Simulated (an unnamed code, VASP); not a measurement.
# AlP in two plane-wave programs, part 2 of 2

Wanted: the spread between two codes on one cell, functional and k mesh.

VASP 6.6.1 and the unnamed code.

So far: The starting structure; VASP: G0W0 gap, PBE.

## 3. The unnamed code: G0W0 gap, PBE

Level of this step: the unnamed code beside VASP: G0W0 on Kohn-Sham DFT, plane waves, PBE, G0W0 (unnamed code).

The unnamed code runs on its default PAW (the set named soft_2) files.

The same cell, functional and mesh now go to the unnamed code, which takes its cutoff from its data sets.

File input.yaml:

```yaml
crystal:
  lattice:
    - [0.0, 2.736483713, 2.736483713]
    - [2.736483713, 0.0, 2.736483713]
    - [2.736483713, 2.736483713, 0.0]
  atoms:
    - { symbol: Al, position: [0.0, 0.0, 0.0] }
    - { symbol: P, position: [0.75, 0.75, 0.75] }
hamiltonian:
  xc: pbe
  pseudopotentials: { kind: paw }
kpoints:
  mp_grid: { grid: [6, 6, 6] }
scf:
  occupations: { method: fixed }
gw:
  n_empty_bands: 92
  ecut_chi: 100.0
  qp_bands: [v2, c2]
  qp_kpoints: band_edges
  screening: { model: contour_deformation }
```

The run is started by

```bash
> dft run input.yaml --threads 4 --pin off --max-ram 9216MiB --backend cpu --events-out ev --progress --plain --runs-dir out
```

Numbers of over 12 decimals in the logs are rounded to 6 here.

What it wrote:

```text
Engine: dft, aarch64-unknown-linux-gnu
Pseudopotentials: kind: paw
Pseudopotential: Al, paw, valence charge 3, recommended cutoff 420 eV (normal), Al.paw
Pseudopotential: P, paw, valence charge 5, recommended cutoff 420 eV (normal), P.paw
Functional definition: PBE
  parameter kappa = 0.804
  parameter beta = 0.066725
  exchange = pbe_x(kappa = kappa, mu = beta*pi^2/3)
  correlation = pbe_c(beta = beta)
Crystal: 2 atoms, lattice volume = 40.983 Å³
Basis set: ecut = 420 eV, 821 PW (Γ)
Bands: 8, of which v1, the nominal top of the filled ones, is band 4 counted from 1 (3 counted from 0)
Symmetry: 24 space group operations
Space group: F-43m (ITA 216), of the structure as read, at distance tolerance 3.4e-5 Å
k-points: 16 of 216 (time reversal used)
Non-local potential: Al, projectors of the file, l = 0: 2, l = 1: 2, l = 2: 1
Non-local potential: P, projectors of the file, l = 0: 2, l = 1: 2, l = 2: 2
PAW form: soft (Blöchl's): semilocal exchange-correlation on the pseudo side does not see the compensation charge
PAW one-centre angular grid: Al, 110 points (default); XC on 64 Gauss nodes
PAW one-centre angular grid: P, 110 points (default); XC on 64 Gauss nodes
Initial density: superposition of atomic densities (neutral atoms: chi_scale 0, normalization atom), corrected by the library's trained network
Initial wavefunctions: pseudopotential atomic-orbital guess
Functional: x = pbe(κ = 0.804, μ = 0.219515), c = pbe(β = 0.066725)
SCF iter   1: F=—  HF=-1294.431950 eV  |F-HF|=—  |Δ(HF+E_count)|=         —  Δρ=1.07e-3  dr2=7.41e-4  ethr=1.77e-3  ⟨swp⟩=5.3  Hψ=937  notcnv=0  defer=28
preconditioner: auto → none  [insulator: Δε(μ)=1.580 eV  Ē_g=9.937 eV  n_scr=8 (ndim 8)  ℏωp=16.4 eV  f_vac=0.000  ε∞_Penn≈3.7]
SCF iter   2: F=—  HF=-1294.431751 eV  |F-HF|=—  |Δ(HF+E_count)|=   1.99e-4  Δρ=3.41e-4  dr2=3.62e-5  ethr=9.26e-6  ⟨swp⟩=2.9  Hψ=362  notcnv=0  defer=29
SCF iter   3: F=—  HF=-1294.431801 eV  |F-HF|=—  |Δ(HF+E_count)|=   4.98e-5  Δρ=1.38e-4  dr2=4.62e-6  ethr=4.52e-7  ⟨swp⟩=2.2  Hψ=185  notcnv=0  defer=27
SCF iter   4: F=—  HF=-1294.431810 eV  |F-HF|=—  |Δ(HF+E_count)|=   8.38e-6  Δρ=2.64e-5  dr2=4.70e-7  ethr=5.78e-8  ⟨swp⟩=2.2  Hψ=191  notcnv=0  defer=29
iter 5 did not close the SCF: its close was put off for the readings that it lacked (scf_convergence_deferred on its scf_iter line)
SCF iter   5: F=-1294.431809 eV  HF=-1294.431809 eV  |F-HF|=2.93e-9  |Δ(HF+E_count)|=   1.81e-7  Δρ=3.33e-6  dr2=6.67e-9  ethr=5.87e-9  ⟨swp⟩=2.1  Hψ=180  notcnv=0  defer=29
SCF iter   6: F=-1294.431809 eV  HF=-1294.431809 eV  |F-HF|=8.67e-10  |Δ(HF+E_count)|=  1.41e-10  Δρ=1.54e-6  dr2=1.43e-9  ethr=8.33e-11  ⟨swp⟩=5.6  Hψ=842  notcnv=0
SCF 1 converged in 6 iterations: F = -1294.431809 eV  dr2 = 1.43e-9
  greatest PAW one-centre occupation: 0.780 electrons in one spin orbital (limit 2), on the P atom at site 1 (counted from 0), in its partial waves of l = 0
NSCF: frozen V_eff on 16 k-points
G₀W₀ screening: q 1/16
G₀W₀ screening: q 2/16 (q-point 6)
G₀W₀ screening: q 3/16 (q-point 7)
G₀W₀ screening: q 4/16 (q-point 8)
G₀W₀ screening: q 5/16 (q-point 11)
G₀W₀ screening: q 6/16 (q-point 14)
G₀W₀ screening: q 7/16 (q-point 15)
G₀W₀ screening: q 8/16 (q-point 9)
G₀W₀ screening: q 9/16 (q-point 12)
G₀W₀ screening: q 10/16 (q-point 16)
G₀W₀ screening: q 11/16 (q-point 2)
G₀W₀ screening: q 12/16 (q-point 3)
G₀W₀ screening: q 13/16 (q-point 5)
G₀W₀ screening: q 14/16 (q-point 10)
G₀W₀ screening: q 15/16 (q-point 4)
G₀W₀ screening: q 16/16 (q-point 13)
G₀W₀ self-energy: k 1/9
G₀W₀ self-energy: k 2/9
G₀W₀ self-energy: k 3/9
G₀W₀ self-energy: k 4/9
G₀W₀ self-energy: k 5/9
G₀W₀ self-energy: k 6/9
G₀W₀ self-energy: k 7/9
G₀W₀ self-energy: k 8/9
G₀W₀ self-energy: k 9/9
NSCF: frozen V_eff on 1 k-points
NSCF: frozen V_eff on 1 k-points
SCF converged after 6 iterations
Free energy (F): -1294.431809 eV
Harris-Foulkes:  -1294.431809 eV  (|F-HF|=8.67e-10)
Internal energy: -1294.431809 eV  (E = F + TS)
E sigma→0 (E₀):  -1294.431809 eV
Fermi energy:    4.980983 eV
--- Per-component energies (eV) ---
  E_band       = 4.465509
  E_kinetic    = 93.759046
  E_local      = -82.786112  (includes V_loc(G=0)·N_el)
  E_nonlocal   = 44.595071
  E_hartree    = 25.146073
  E_xc         = -101.520831
  E_vxc        = -90.036123  (∫ρ·V_xc dr)
  E_paw        = -1036.905119  (= ΣΔE_a)
  E_vpaw       = -11.358316  (= ΣTr[D̂ρ^β])
  E_aug_tail   = 0.000001  (compensation charges beyond the density's cutoff)
  E_ewald      = -236.719938
  E_smearing   = -0.000000  (= −TS)
  E_closure    = 0.000000  (closes the sum)
  Σ components = -1294.431809   (vs F -1294.431809, Δ=0.00e0)
--- Band table (eV; the first three rows and the last of 16) ---
  k-point 0: bands = ["-6.4787", "4.9810", "4.9810", "4.9810", "8.2271", "9.5315", "9.5315", "9.5315"]
  k-point 1: bands = ["-6.1782", "3.1171", "4.7408", "4.7408", "8.5761", "9.9618", "9.9618", "10.6044"]
  k-point 2: bands = ["-5.3969", "0.6686", "4.3722", "4.3722", "8.0089", "10.0168", "10.0168", "12.8763"]
  k-point 15: bands = ["-4.1260", "-0.0371", "2.0996", "2.3409", "8.2981", "9.2808", "12.5993", "12.9410"]
--- G₀W₀: contour deformation, 6 samples at zero and on the imaginary axis and 2 off it, 216 q-points, 92 empty bands' worth ---
  eigenvalues of the whole cell's RPA ε∞ on this k-mesh (on a slab, of 1 + 4πα/V) = 8.3278, 8.3278, 8.3278; static W/v taken at q = 0 is 0.120080
  bands read: the sum over 96 bands ends inside a degenerate multiplet in 1 slot, whose members it reads at an even weight; the widest, k=4: bands 96 to 97 (counted from 1) at 1/2 each
  gw.qp_kpoints: band_edges: 9 of 16 stored k-points solved, in 1 pass; an edge of the gap read off the rows below is read off those points alone
    valence top: of the k-points left out ik 7 came nearest to being solved in a further pass, in band 4 (counted from 1, as in the quasiparticle table): it holds the edge there only if its correction is more favourable than any solved in that band by at least 0.816 eV; those differ by 0.118 eV
    conduction bottom: of the k-points left out ik 10 came nearest to being solved in a further pass, in band 5 (counted from 1, as in the quasiparticle table): it holds the edge there only if its correction is more favourable than any solved in that band by at least 0.693 eV; those differ by 0.316 eV
    ik  band        ε_KS         Σx   Σc(E_QP)       V_xc       Z   E_QP_lin       E_QP  E_QP is
     0     3      4.9810   -15.8241     1.4618   -13.8092  0.7619     4.4247     4.4279  root
     0     4      4.9810   -15.8241     1.4618   -13.8092  0.7619     4.4247     4.4279  root
     0     5      8.2271    -8.6139    -4.1149   -13.1123  0.7767     8.6123     8.6106  root
     0     6      9.5315    -6.3565    -4.3449   -11.0923  0.7675     9.9246     9.9224  root
     1     3      4.7408   -15.7549     1.5281   -13.6625  0.7604     4.1731     4.1765  root
     1     4      4.7408   -15.7549     1.5281   -13.6625  0.7604     4.1731     4.1765  root
     1     5      8.5761    -7.5208    -4.1337   -12.0273  0.7753     8.9506     8.9489  root
     1     6      9.9618    -6.3180    -4.4894   -11.2011  0.7617    10.3580    10.3555  root
     2     3      4.3722   -15.7924     1.6758   -13.5292  0.7574     3.7808     3.7848  root
     2     4      4.3722   -15.7924     1.6758   -13.5292  0.7574     3.7808     3.7848  root
     2     5      8.0089    -7.3835    -3.9594   -11.6858  0.7800     8.3531     8.3518  root
     2     6     10.0168    -5.7089    -4.4956   -10.5613  0.7639    10.3757    10.3736  root
     3     3      4.2234   -15.8422     1.7430   -13.5016  0.7560     3.6215     3.6258  root
     3     4      4.2234   -15.8422     1.7430   -13.5016  0.7560     3.6215     3.6258  root
     3     5      7.7706    -7.4521    -3.8917   -11.6788  0.7814     8.1068     8.1056  root
     3     6      9.7921    -5.4785    -4.4204   -10.2353  0.7680    10.1303    10.1285  root
     4     3      4.2429   -15.5244     1.6778   -13.2534  0.7570     3.6454     3.6496  root
     4     4      4.2429   -15.5244     1.6778   -13.2534  0.7570     3.6454     3.6496  root
     4     5      8.5684    -6.2193    -4.0699   -10.6004  0.7772     8.8807     8.8795  root
     4     6      9.6257    -7.8162    -4.3745   -12.5630  0.7644    10.0001     9.9980  root
     6     3      2.9959   -15.3479     2.0796   -12.6383  0.7447     2.3595     2.3660  root
     6     4      3.7926   -15.6526     1.8762   -13.1549  0.7526     3.1660     3.1711  root
     6     5      8.2924    -6.2639    -4.0075   -10.5462  0.7797     8.5680     8.5671  root
     6     6     10.0439    -6.5562    -4.4306   -11.3149  0.7624    10.3739    10.3721  root
[...]
9     3      3.2681   -15.5513     2.0822   -12.8170  0.7469     2.6094     2.6159  root
     9     4      3.2681   -15.5513     2.0822   -12.8170  0.7469     2.6094     2.6159  root
     9     5      7.2071    -5.7324    -3.7377    -9.6502  0.7868     7.3875     7.3872  root
     9     6      8.1684    -5.7792    -3.9651    -9.9989  0.7832     8.4238     8.4230  root
    12     3      2.8957   -15.6102     2.2432   -12.6959  0.7422     2.2170     2.2247  root
    12     4      2.8957   -15.6102     2.2432   -12.6959  0.7422     2.2170     2.2247  root
    12     5      6.5737    -5.3194    -3.6095    -9.0391  0.7908     6.6841     6.6839  root
    12     6      7.4507    -6.1541    -3.7548   -10.1647  0.7866     7.7071     7.7064  root
```

Run time: 8.8 s. Hardware: 4 threads of Arm Neoverse V2, shared host; peak memory 0.37 GiB; 30 s of CPU time.

## 4. Differences

Known differences besides the potentials themselves: the two programs' PAW sets differ in cores and partial waves; the cutoff is 420 eV in the unnamed code and 300 eV in VASP; VASP leaves aspherical gradient terms in its spheres out (LASPH is not set), the unnamed code keeps them; the unnamed code integrates over frequency by contour deformation, VASP on a grid of NOMEGA points. Total energies have different zeros and are not compared.

Both answers:

```csv
quantity,unnamed code,VASP,difference
G0W0 gap on the mesh (eV),2.26,2.25,+0.01
PBE gap under it (eV),1.59,1.59,0.00
```

## 5. Outcome

| Item | Value |
| --- | --- |
| difference in G0W0 gap on the mesh (G0W0 gap, PBE) | 0.0059 eV |

The difference in G0W0 gap on the mesh is 0.0059 eV (G0W0 gap, PBE), within the 0.15 eV picked in this series as the mark of a large difference. How closely two codes agree says nothing of how well the functional describes the real material.

[Lines on the potential files, build, host, timing and source positions are cut from VASP's logs without a mark.]

[Logs are printed without paths, hosts, clocks, repeated set-up lines and the standing remarks that a program may print on its own settings, such as how far it seeks lower states.]

[Hosts, paths, dates, database ids (printed as entryN), source tags and the programs' standing remarks are cut or masked in the printed files.]
